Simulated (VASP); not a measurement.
# CsH: vacancies and antisites compared, part 10 of 11

Which native defect is cheapest in CsH, and how does that change with the growth condition? The start is a cell from a database of measured crystal structures.

VASP 6.6.1, plane waves and PAW; the level of theory is named at each step.

So far, formation energy of the neutral defect (eV): step 10 (this defect's formation energies, 53 atoms, defect vacancy …) 2.87; step 15 (Cs27H26, element H, defect H vacancy) 0.756.

The database entry behind the starting cell differs from later determinations by our own check (0.1 to 0.3 % short, probably kX units), so it need not match the best structure at ambient conditions.

## 18. Relaxing the defect, 54 atoms, charge 2

Level of this step: PBEsol; plane waves and PAW (Cs_sv, H) (VASP).

This cell carries charge +2, set by NELECT and balanced by a uniform background.

INCAR reads:

```
SYSTEM = Cs14H13
PREC = Normal
ENCUT = 300
EDIFF = 1E-05
NELM = 120
ISMEAR = 0
SIGMA = 0.05
LREAL = Auto
ALGO = Fast
GGA = PS
NELECT = 276
LORBIT = 11
LWAVE = True
LCHARG = .FALSE.
NCORE = 8
IBRION = 2
NSW = 50
ISIF = 2
EDIFFG = -0.03
POTIM = 0.4
MAXMIX = 40
ISYM = 0
```

POSCAR reads:

```
Cs14H13
1.0
    0.0000000000      9.3435287496      9.3435287496
    9.3435287496      0.0000000000      9.3435287496
    9.3435287496      9.3435287496      0.0000000000
Cs H
28 26
Direct
    0.0000000000      0.0000000000      0.0000000000
    0.0042621300      0.9971710800      0.3319781000
    0.0000000000      0.0000000000      0.6666666700
    0.0004511200      0.3346375900      0.9996401400
    0.0001467700      0.3316385800      0.3326634900
    0.0000000000      0.3333333300      0.6666666700
    0.0000000000      0.6666666700      0.0000000000
    0.0000000000      0.6666666700      0.3333333300
    0.0000000000      0.6666666700      0.6666666700
    0.3347029800      0.9993281300      0.9993163100
    0.3275419500      0.0045789800      0.3355542700
    0.3333333300      0.0000000000      0.6666666700
    0.3317815600      0.3354228000      0.9962601700
    0.3333333300      0.3333333300      0.3333333300
    0.3333333300      0.3333333300      0.6666666700
    0.3333333300      0.6666666700      0.0000000000
    0.3333333300      0.6666666700      0.3333333300
    0.3333333300      0.6666666700      0.6666666700
    0.6666666700      0.0000000000      0.0000000000
    0.6666666700      0.0000000000      0.3333333300
    0.6666666700      0.0000000000      0.6666666700
    0.6666666700      0.3333333300      0.0000000000
    0.6666666700      0.3333333300      0.3333333300
    0.6666666700      0.3333333300      0.6666666700
    0.6666666700      0.6666666700      0.0000000000
    0.6666666700      0.6666666700      0.3333333300
    0.6666666700      0.6666666700      0.6666666700
    0.1618189600      0.1676769700      0.1662780800
    0.1666666700      0.1666666700      0.5000000000
    0.1666666700      0.1666666700      0.8333333300
    0.1666666700      0.5000000000      0.1666666700
    0.1666666700      0.5000000000      0.5000000000
    0.1666666700      0.5000000000      0.8333333300
    0.1666666700      0.8333333300      0.1666666700
    0.1666666700      0.8333333300      0.5000000000
    0.1666666700      0.8333333300      0.8333333300
    0.5000000000      0.1666666700      0.1666666700
    0.5000000000      0.1666666700      0.5000000000
    0.5000000000      0.1666666700      0.8333333300
    0.5000000000      0.5000000000      0.1666666700
    0.5000000000      0.5000000000      0.5000000000
    0.5000000000      0.5000000000      0.8333333300
    0.5000000000      0.8333333300      0.1666666700
    0.5000000000      0.8333333300      0.5000000000
    0.5000000000      0.8333333300      0.8333333300
    0.8333333300      0.1666666700      0.1666666700
    0.8333333300      0.1666666700      0.5000000000
    0.8333333300      0.1666666700      0.8333333300
    0.8333333300      0.5000000000      0.1666666700
    0.8333333300      0.5000000000      0.5000000000
    0.8333333300      0.5000000000      0.8333333300
    0.8333333300      0.8333333300      0.1666666700
    0.8333333300      0.8333333300      0.5000000000
    0.8333333300      0.8333333300      0.8333333300
```

KPOINTS reads:

```
Automatic mesh
0
Gamma
1 1 1
0 0 0
```

The projector-augmented-wave data sets are Cs_sv and H (PBE family, release 64).

Launch:

```bash
> mpirun -np 8 vasp_gam
```

Output:

```text
[... set-up lines as in an earlier step ...]
 entering main loop
       N       E                     dE             d eps       ncg     rms          rms(c)
DAV:   1     0.232877590797E+04    0.23288E+04   -0.90551E+04   340   0.943E+02
DAV:   2     0.186138408921E+03   -0.21426E+04   -0.20858E+04   480   0.224E+02
DAV:   3    -0.130792921668E+03   -0.31693E+03   -0.31612E+03   376   0.952E+01
DAV:   4    -0.139303531217E+03   -0.85106E+01   -0.84994E+01   368   0.191E+01
DAV:   5    -0.139395748957E+03   -0.92218E-01   -0.92150E-01   376   0.206E+00BRMIX: very serious problems
 the old and the new charge density differ
 old charge density:   278.00000 new  276.00000
    0.175E+01
RMM:   6    -0.123043244753E+03    0.16353E+02   -0.20501E+01   333   0.460E+00    0.803E+00
RMM:   7    -0.119810198995E+03    0.32330E+01   -0.35794E+01   384   0.542E+00    0.426E+00
RMM:   8    -0.121029280357E+03   -0.12191E+01   -0.83942E+00   365   0.307E+00    0.459E+00
RMM:   9    -0.119825091430E+03    0.12042E+01   -0.27334E+00   376   0.164E+00    0.129E+00
[...]
1 F= -.11980455E+03 E0= -.11980455E+03  d E =-.119805E+03
[... from here on, the cycles between the ionic steps are left out ...]
   2 F= -.12105874E+03 E0= -.12105874E+03  d E =-.125419E+01
   3 F= -.12319508E+03 E0= -.12319508E+03  d E =-.339054E+01
   4 F= -.12342626E+03 E0= -.12342626E+03  d E =-.362171E+01
   5 F= -.12352872E+03 E0= -.12352872E+03  d E =-.102460E+00
   6 F= -.12370923E+03 E0= -.12370923E+03  d E =-.282973E+00
   7 F= -.12373213E+03 E0= -.12373213E+03  d E =-.305870E+00
   8 F= -.12379628E+03 E0= -.12379628E+03  d E =-.641519E-01
   9 F= -.12382838E+03 E0= -.12382838E+03  d E =-.962512E-01
  10 F= -.12382844E+03 E0= -.12382844E+03  d E =-.963096E-01
  11 F= -.12384175E+03 E0= -.12384175E+03  d E =-.133064E-01
  12 F= -.12384680E+03 E0= -.12384680E+03  d E =-.183558E-01
  13 F= -.12385042E+03 E0= -.12385042E+03  d E =-.219758E-01
  14 F= -.12385789E+03 E0= -.12385789E+03  d E =-.747596E-02
  15 F= -.12385848E+03 E0= -.12385848E+03  d E =-.806165E-02
  16 F= -.12385988E+03 E0= -.12385988E+03  d E =-.140142E-02
 trial-energy change:   -0.001401  1 .order   -0.001383   -0.001892   -0.000874
 step:  12.1377(harm= 12.1377)  dis= 0.01033  next Energy=  -123.860235 (dE=-0.176E-02)
 reached required accuracy - stopping structural energy minimisation
 writing wavefunctions
```

Elapsed: 47 s, on 8 MPI ranks of AMD EPYC 9R45, shared host; peak memory 1.2 GiB; 6.1 min of CPU time.

OUTCAR, selected parts (step 18):

```text
  Total       -8.6205594     -8.6218713     -8.6285908      0.0141003     -0.0295776      0.0162021
  in kB       -8.4660974     -8.4673857     -8.4739848      0.0138476     -0.0290477      0.0159118
  external PRESSURE =      -8.4691560 kB  Pullay stress =       0.0000000 kB

 POSITION                                       TOTAL-FORCE (eV/Angst)
 -----------------------------------------------------------------------------------
     18.68518      9.34245      9.34301         0.001207      0.001234     -0.001239
     12.45299     12.47044     18.11034         0.001480      0.006040     -0.011500
     15.57894     15.57868     18.68253         0.001779      0.001162     -0.001011
     12.46497     18.08529     12.46117         0.002646     -0.018377      0.002117
      6.78655     12.46246     12.45390         0.002511      0.005401      0.002153
      9.34697     15.56858     12.45759        -0.002006      0.001361     -0.000510
     15.57774     18.68503     15.57710         0.002522     -0.001752      0.001380
      9.34269     12.45712     15.56788        -0.005190     -0.000795      0.003290
     12.45805     15.56876     15.57036         0.000487      0.002017      0.003625
     18.09889     12.46945     12.45948        -0.012263      0.005333     -0.000183
     12.47446      6.77376     12.45519         0.001906     -0.003425      0.001601
     15.57389      9.34679     12.45672         0.002751     -0.002701     -0.000085
     12.45762     12.45495      6.79726         0.000701      0.004355      0.005717
      6.23289      6.22944      6.23274         0.003807      0.004202      0.002097
[...]
-----------------------------------------------------------------------------------
    total drift:                               -0.005998      0.005616      0.000502

  FREE ENERGIE OF THE ION-ELECTRON SYSTEM (eV)
  ---------------------------------------------------
  free  energy   TOTEN  =      -123.8598792211 eV

  energy  without entropy=     -123.8598792211  energy(sigma->0) =     -123.85987922

[... 2 parts as in an earlier step ...]

[... 2 further parts left out ...]
[key lines of the parts left out:]
E-fermi :   0.4695
```

The run ended after 16 ionic steps, 4.055 eV below its first step, once the forces on the free atoms met EDIFFG = -0.03.

The 6 first neighbours (Cs) lie 3.11 Å from the site in the perfect crystal and 3.69 Å on average from the atom on it after the relaxation (+18.4 %).

## 19. Energies of this defect, 54 atoms, defect substitution, element H

This step: point defect, PBEsol; plane waves and PAW (VASP 6.6.1).

This step runs nothing: it gathers the runs above.

E_f is E(defect cell) less E(perfect cell), corrected for the atoms exchanged with their references. For charge q, q times the Fermi level (the perfect cell's valence-band top plus E_F) and an image-charge term are added.

References, in eV an atom: Cs -0.927 (crystal Im-3m) and H -3.238 (H2 molecule). They were run at the supercell's cutoff and functional, without U, and count both elements from their own phases.

By charge state:

| charge | formation energy, Fermi level at the valence-band top (eV) | of which image charge (eV) | shift of the far core potentials (eV) | moment (μB) | largest move from the displaced start (Å) |
| --- | --- | --- | --- | --- | --- |
| 0 | 3.376 | 0.000 | 0.163 | no spin | 0.58 |
| +2 | -1.674 | 0.521 | 0.232 | no spin | 0.60 |

The image-charge term is the point-charge Madelung energy over a dielectric constant of 9.51 (electrons and ions), scaled by 1 − (1 − 1/ε)/3. The potential shift aligns the single-particle levels and is not added to the energies; levels within 0.4 eV of an edge, or in cells whose shift exceeds 0.2 eV, are left out, since at this cell size they may be band states; some may be the defect's own. The shift reaches 0.23 eV here; since it is left out, levels between charges can be wrong by as much, and with them the order of the charges.

Levels between neighbouring charges run, above the valence-band top: (+2/0) at 2.53 eV. The gap of the perfect cell on its mesh is 3.34 eV; a level outside it means that one of its two charges is never the lower one for a Fermi level in the gap. Charges between those run are missing, so a level across them need not be a real transition.

## 20. The defect cell, 54 atoms, charge 0 (run 2)

This step: PBEsol; plane waves and PAW (H, Cs_sv) (VASP 6.6.1).

System of this step: Cs13H14. The cell holds 54 atoms: 28 H and 26 Cs. Cell: a = 13.214 Å, b = 13.214 Å, c = 13.214 Å, α = 60.0°, β = 60.0°, γ = 60.0°. It derives from CsH. Nearest the centre at fractional (0.000, 0.000, 0.000): H1 at 0.02 Å, H22 at 3.10 Å, H8 at 3.13 Å, H20 at 3.15 Å, H10 at 3.15 Å, H26 at 3.16 Å, H4 at 3.17 Å, Cs30 at 4.40 Å.

Edit INCAR of step 18 so:

```diff
@@ -1,2 +1,2 @@
-SYSTEM = Cs14H13
+SYSTEM = Cs13H14
 PREC = Normal
@@ -10,6 +10,5 @@
 GGA = PS
-NELECT = 276
 LORBIT = 11
 LWAVE = True
-LCHARG = .FALSE.
+LCHARG = .TRUE.
 NCORE = 8
```

POSCAR reads:

```
Cs13H14
1.0
    0.0000000000      9.3435287496      9.3435287496
    9.3435287496      0.0000000000      9.3435287496
    9.3435287496      9.3435287496      0.0000000000
H Cs
28 26
Direct
    0.0006142000      0.0014420500      0.9989616400
    0.1666666700      0.1666666700      0.1666666700
    0.1666666700      0.1666666700      0.5000000000
    0.1660886300      0.1726680500      0.8314884900
    0.1666666700      0.5000000000      0.1666666700
    0.1666666700      0.5000000000      0.5000000000
    0.1666666700      0.5000000000      0.8333333300
    0.1713125300      0.8318652200      0.1636348100
    0.1666666700      0.8333333300      0.5000000000
    0.1685744200      0.8334195300      0.8291360800
    0.5000000000      0.1666666700      0.1666666700
    0.5000000000      0.1666666700      0.5000000000
    0.5000000000      0.1666666700      0.8333333300
    0.5000000000      0.5000000000      0.1666666700
    0.5000000000      0.5000000000      0.5000000000
    0.5000000000      0.5000000000      0.8333333300
    0.5000000000      0.8333333300      0.1666666700
    0.5000000000      0.8333333300      0.5000000000
    0.5000000000      0.8333333300      0.8333333300
    0.8357584200      0.1679345100      0.1687439400
    0.8333333300      0.1666666700      0.5000000000
    0.8338634500      0.1673654900      0.8339951400
    0.8333333300      0.5000000000      0.1666666700
    0.8333333300      0.5000000000      0.5000000000
    0.8333333300      0.5000000000      0.8333333300
    0.8317499600      0.8301475000      0.1682130100
    0.8333333300      0.8333333300      0.5000000000
    0.8333333300      0.8333333300      0.8333333300
    0.0000000000      0.0000000000      0.3333333300
    0.0000000000      0.0000000000      0.6666666700
    0.0000000000      0.3333333300      0.0000000000
    0.0000000000      0.3333333300      0.3333333300
    0.0000000000      0.3333333300      0.6666666700
    0.0000000000      0.6666666700      0.0000000000
    0.0000000000      0.6666666700      0.3333333300
    0.0000000000      0.6666666700      0.6666666700
    0.3333333300      0.0000000000      0.0000000000
    0.3333333300      0.0000000000      0.3333333300
    0.3333333300      0.0000000000      0.6666666700
    0.3333333300      0.3333333300      0.0000000000
    0.3333333300      0.3333333300      0.3333333300
    0.3333333300      0.3333333300      0.6666666700
    0.3333333300      0.6666666700      0.0000000000
    0.3333333300      0.6666666700      0.3333333300
    0.3333333300      0.6666666700      0.6666666700
    0.6666666700      0.0000000000      0.0000000000
    0.6666666700      0.0000000000      0.3333333300
    0.6666666700      0.0000000000      0.6666666700
    0.6666666700      0.3333333300      0.0000000000
    0.6666666700      0.3333333300      0.3333333300
    0.6666666700      0.3333333300      0.6666666700
    0.6666666700      0.6666666700      0.0000000000
    0.6666666700      0.6666666700      0.3333333300
    0.6666666700      0.6666666700      0.6666666700
```

KPOINTS is that of step 18.

Potentials, in the order of the species: H and Cs_sv (PBE family, release 64).

Launch:

```bash
> mpirun -np 8 vasp_gam
```

Output:

```text
[banner, memory and clock lines left out]
running    8 mpi-ranks, on    1 nodes
[...]
[... a notice as in an earlier step ...]

 [... a notice as in an earlier step ...]

 LDA part: xc-table for (Slater+PW92), standard interpolation
 POSCAR, INCAR and KPOINTS ok, starting setup
[...]
entering main loop
       N       E                     dE             d eps       ncg     rms          rms(c)
DAV:   1     0.216822646498E+04    0.21682E+04   -0.84506E+04   326   0.923E+02
DAV:   2     0.173042981542E+03   -0.19952E+04   -0.19491E+04   444   0.220E+02
DAV:   3    -0.131095820576E+03   -0.30414E+03   -0.30326E+03   356   0.938E+01
DAV:   4    -0.139988453237E+03   -0.88926E+01   -0.88800E+01   364   0.190E+01
[...]
RMM:  14    -0.121482536218E+03    0.17671E-03   -0.33258E-04   296   0.279E-02    0.250E-02
RMM:  15    -0.121482521735E+03    0.14483E-04   -0.14957E-04   250   0.154E-02    0.722E-03
RMM:  16    -0.121482524349E+03   -0.26139E-05   -0.19893E-05   214   0.670E-03
   1 F= -.12148252E+03 E0= -.12148252E+03  d E =-.121483E+03
[... from here on, the cycles between the ionic steps are left out ...]
   2 F= -.12150274E+03 E0= -.12150274E+03  d E =-.202199E-01
   3 F= -.12155269E+03 E0= -.12155269E+03  d E =-.701635E-01
   4 F= -.12161307E+03 E0= -.12161307E+03  d E =-.130542E+00
   5 F= -.12157124E+03 E0= -.12157121E+03  d E =-.887108E-01
   6 F= -.12162217E+03 E0= -.12162217E+03  d E =-.139647E+00
   7 F= -.12162723E+03 E0= -.12162723E+03  d E =-.505575E-02
   8 F= -.12163787E+03 E0= -.12163787E+03  d E =-.156991E-01
   9 F= -.12163871E+03 E0= -.12163871E+03  d E =-.165355E-01
  10 F= -.12164185E+03 E0= -.12164185E+03  d E =-.196786E-01
  11 F= -.12164510E+03 E0= -.12164510E+03  d E =-.324729E-02
 trial-energy change:   -0.003247  1 .order   -0.003356   -0.003891   -0.002822
 step:  28.6534(harm= 28.6534)  dis= 0.05294  next Energy=  -121.648930 (dE=-0.708E-02)
 reached required accuracy - stopping structural energy minimisation
 writing wavefunctions
```

Wall time 34 s (8 MPI ranks); peak memory 1.2 GiB.

From OUTCAR (step 20):

```text
  Total       -6.1645982     -6.2390756     -6.1435569     -0.0020098     -0.0036307      0.0037830
  in kB       -6.0541417     -6.1272847     -6.0334774     -0.0019738     -0.0035656      0.0037153
  external PRESSURE =      -6.0716346 kB  Pullay stress =       0.0000000 kB

 POSITION                                       TOTAL-FORCE (eV/Angst)
 -----------------------------------------------------------------------------------
      9.35639      9.31615      0.04461         0.006946     -0.015848      0.021131
      3.10489      3.10632      3.10676         0.006881      0.006381      0.006808
      6.23995      6.23722      3.10523        -0.006609     -0.006248      0.006963
      9.34564      9.34303      3.27497         0.002732     -0.002140      0.014769
      6.23734      3.10375      6.23947        -0.006483      0.007741     -0.005725
      9.34417      6.21884      6.22309        -0.001437      0.006873      0.004321
     12.46731      9.34385      6.22372        -0.007251      0.000318      0.005143
      9.34144      3.27225      9.34530        -0.002526      0.026872      0.001643
     12.46577      6.22101      9.34338        -0.005936      0.005551      0.002225
     15.40607      9.34301      9.34451        -0.023037      0.000221      0.001468
      3.10446      6.23993      6.24108         0.006740     -0.005945     -0.007317
      6.22020      9.34305      6.22275         0.005797     -0.000165      0.004785
      9.34308     12.46771      6.22487        -0.001260     -0.005623      0.004611
      6.21887      6.22082      9.34426         0.005091      0.006077     -0.000094
[...]
-----------------------------------------------------------------------------------
    total drift:                               -0.001207      0.000988      0.000880

  FREE ENERGIE OF THE ION-ELECTRON SYSTEM (eV)
  ---------------------------------------------------
  free  energy   TOTEN  =      -121.6450974837 eV

  energy  without entropy=     -121.6450972624  energy(sigma->0) =     -121.64509737

[... 2 parts as in an earlier step ...]

[... 2 further parts left out ...]
[key lines of the parts left out:]
E-fermi :  -0.1464
```

The run ended after 11 ionic steps, 0.163 eV below its first step, once the forces on the free atoms met EDIFFG = -0.03.

The 6 first neighbours (H) lie 3.11 Å from the site in the perfect crystal and 3.27 Å on average from the atom on it after the relaxation (+5.1 %, spread from 3.22 to 3.33 Å).

[end of part 10 of 11]

[Lines on the potential files, build, host, timing and source positions are cut from VASP's logs without a mark.]

[Logs are printed without paths, hosts, clocks, repeated set-up lines and the standing remarks that a program may print on its own settings, such as how far it seeks lower states.]

[Hosts, paths, dates, database ids (printed as entryN), source tags and the programs' standing remarks are cut or masked in the printed files.]

[In band tables of VASP the shares of atoms and orbitals are scaled to a sum of 1 inside the atoms' spheres.]

[Runs that stopped without an error message from VASP are left out.]
